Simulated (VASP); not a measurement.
Crystal: BeAl3.

```
Be Al
1.0
     2.90207    0.00000    0.00000
    -1.45104    2.51327    0.00000
     0.00000    0.00000    7.93936
Be Al
1 3
Cartesian
  0.0000 1.6755 3.9697
  0.0000 0.0000 5.8156
  0.0000 1.6755 0.0000
  0.0000 0.0000 2.1237
```

The cell was generated, and may not be a known phase.

* Program: VASP 6.6.1
* Task: relaxation of cell and atoms
* Functional: PBE
* Potentials or basis: VASP PAW PBE potentials, release 64 (Be, Al)
* Cutoff: 600 eV
* k mesh: 6 × 6 × 2
* Occupations: gaussian, width 0.1 eV
* Spin: no spin polarisation

At the start: pressure 3.4 GPa; volume 14.48 Å³/atom.

Task: Where does the relaxation end?

Result: Over 7 steps the energy falls by 60.1 meV/atom and the volume is 14.81 Å³/atom (+2.3 %); space group P-6m2 (No. 187, to 0.1 Å) before and after.

The path:
```
step  energy change (eV)  largest force (eV/Å)  pressure (GPa)  volume (Å³)
   1              0.0000                0.6746            3.45        57.91
   2             -0.2289                0.1786           -1.54        60.42
   3             -0.2292                0.1939           -1.38        60.32
   4             -0.2372                0.1281           -0.04        59.27
   5             -0.2375                0.1134            0.28        59.04
   6             -0.2391                0.0776            0.21        59.12
   7             -0.2403                0.0019            0.08        59.26
```

Final structure:
```
CELL_PARAMETERS angstrom
2.84727 0.00000 0.00000
-1.42364 2.46581 0.00000
0.00000 0.00000 8.44040
ATOMIC_POSITIONS crystal
Be 0.33333 0.66667 0.50000
Al 0.00000 0.00000 0.72468
Al 0.33333 0.66667 0.00000
Al 0.00000 0.00000 0.27532
```

Caveat: the k points lie up to 0.42 Å⁻¹ apart in the final cell; the highest band isn't always empty, so the run may have too few bands.

Time and hardware: the PBE cell relaxation behind this (4 atoms in its input) took 24 s of wall time on one MPI rank of virtual AMD Turin. The command was `mpirun -np 1 vasp_std > vasp.out`. The host was shared, so the time is rough.

Checking the settings:

There is a warning in the output of the VASP run above:

```
Your highest band is occupied at some k-points! Unless you are
performing a calculation for an insulator or semiconductor, without
unoccupied bands, you have included TOO FEW BANDS!! Please increase
the parameter NBANDS in file INCAR to ensure that the highest band
is unoccupied at all k-points. It is always recommended to include
a few unoccupied bands to accelerate the convergence of
molecular-dynamics runs (even for insulators or semiconductors),
since the presence of unoccupied bands improves wavefunction
prediction and helps to suppress 'band-crossings'.
```

With 9 bands the highest one wasn't always empty. A run without an empty band can't tell whether further states should be occupied, and if they should, its results are off.

So the calculation was run again with this line in the INCAR, all else as before:

```
NBANDS = 15
```

The warning no longer appears.

|  | first run | second run |
| --- | --- | --- |
| relaxed volume per atom (Å³) | 14.81 | 14.81 |
| relaxed length of the first cell vector (Å) | 2.847 | 2.847 |
| relaxed length of the third cell vector (Å) | 8.440 | 8.440 |

Here the values hardly move, which could only be known by checking.

Both runs used VASP 6.6.1, the later one in a build with local bug fixes. The second took 38 s on one core of an Intel Xeon Platinum 8259CL, on a shared host.
